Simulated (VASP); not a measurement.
The system is Si3Ge.

```xyz
4
Lattice="1.4206 0.8202 9.2794 -1.4206 0.8202 9.2794 0.0000 -1.6404 9.2794" Properties=species:S:1:pos:R:3 pbc="T T T"
Si    0.0000    0.0000   20.8786
Si    0.0000    0.0000    6.9595
Si    0.0000    0.0000   13.9191
Ge    0.0000    0.0000    0.0000
```

| Quantity | Value |
| --- | --- |
| Program | VASP 6.6.1 |
| Task | relaxation of cell and atoms |
| Functional | PBE |
| Potentials or basis | VASP PAW PBE potentials, release 64 (Si, Ge_d) |
| Cutoff | 600 eV |
| k mesh | 6 × 6 × 6 |
| Occupations | gaussian, width 0.1 eV |
| Spin | no spin polarisation |

At the start: pressure 0.4 GPa; volume 16.22 Å³/atom.

**Question.** How do energy, volume and symmetry change on relaxing?

**Answer.** Over 9 steps the energy falls by 56.5 meV/atom and the volume is 16.16 Å³/atom (-0.4 %); space group R-3m (No. 166, to 0.1 Å) before and after.

Step by step:
```csv
step,energy change (eV),largest force (eV/Å),pressure (GPa),volume (Å³)
1,0.0000,0.5355,0.42,64.87
2,-0.0428,0.5235,-2.14,65.27
3,-0.1447,0.3198,-2.48,66.40
4,-0.1667,0.0809,-2.20,68.45
5,-0.1962,0.1330,-2.73,67.53
6,-0.2150,0.0214,-0.74,65.56
7,-0.2152,0.0309,-0.75,65.70
8,-0.2244,0.0002,-0.39,65.03
9,-0.2259,0.0340,-0.02,64.64
```

Final structure:
```
CELL_PARAMETERS angstrom
1.37087 0.79147 9.92979
-1.37087 0.79147 9.92979
0.00000 -1.58294 9.92979
ATOMIC_POSITIONS crystal
Si 0.75775 0.75775 0.75775
Si 0.24225 0.24225 0.24225
Si 0.50000 0.50000 0.50000
Ge 0.00000 0.00000 0.00000
```

Caveat: the k points lie up to 0.44 Å⁻¹ apart in the final cell; the highest band isn't always empty, so the run may have too few bands.

The PBE cell relaxation behind this (4 atoms in its input) took 25 min of wall time on one MPI rank of Intel Xeon 6975P-C (Granite Rapids). Command: `mpirun -np 1 vasp_std > vasp.out`. The host was shared with other jobs, which can slow a run.

Checking the settings:

There is a warning in the output of the VASP run above:

```
Your highest band is occupied at some k-points! Unless you are
performing a calculation for an insulator or semiconductor, without
unoccupied bands, you have included TOO FEW BANDS!! Please increase
the parameter NBANDS in file INCAR to ensure that the highest band
is unoccupied at all k-points. It is always recommended to include
a few unoccupied bands to accelerate the convergence of
molecular-dynamics runs (even for insulators or semiconductors),
since the presence of unoccupied bands improves wavefunction
prediction and helps to suppress 'band-crossings'.
```

With 17 bands the highest one wasn't always empty. A run without an empty band can't tell whether further states should be occupied, and if they should, its results are off.

So the calculation was run again with this line in the INCAR, all else as before:

```
NBANDS = 24
```

The warning no longer appears.

|  | first run | second run |
| --- | --- | --- |
| relaxed volume per atom (Å³) | 16.16 | 16.13 |

Here the values hardly move, which could only be known by checking.

Both runs used VASP 6.6.1, the later one in a build with local bug fixes. The second took 73 min on one core of an Intel Xeon 6975P-C, on a shared host.
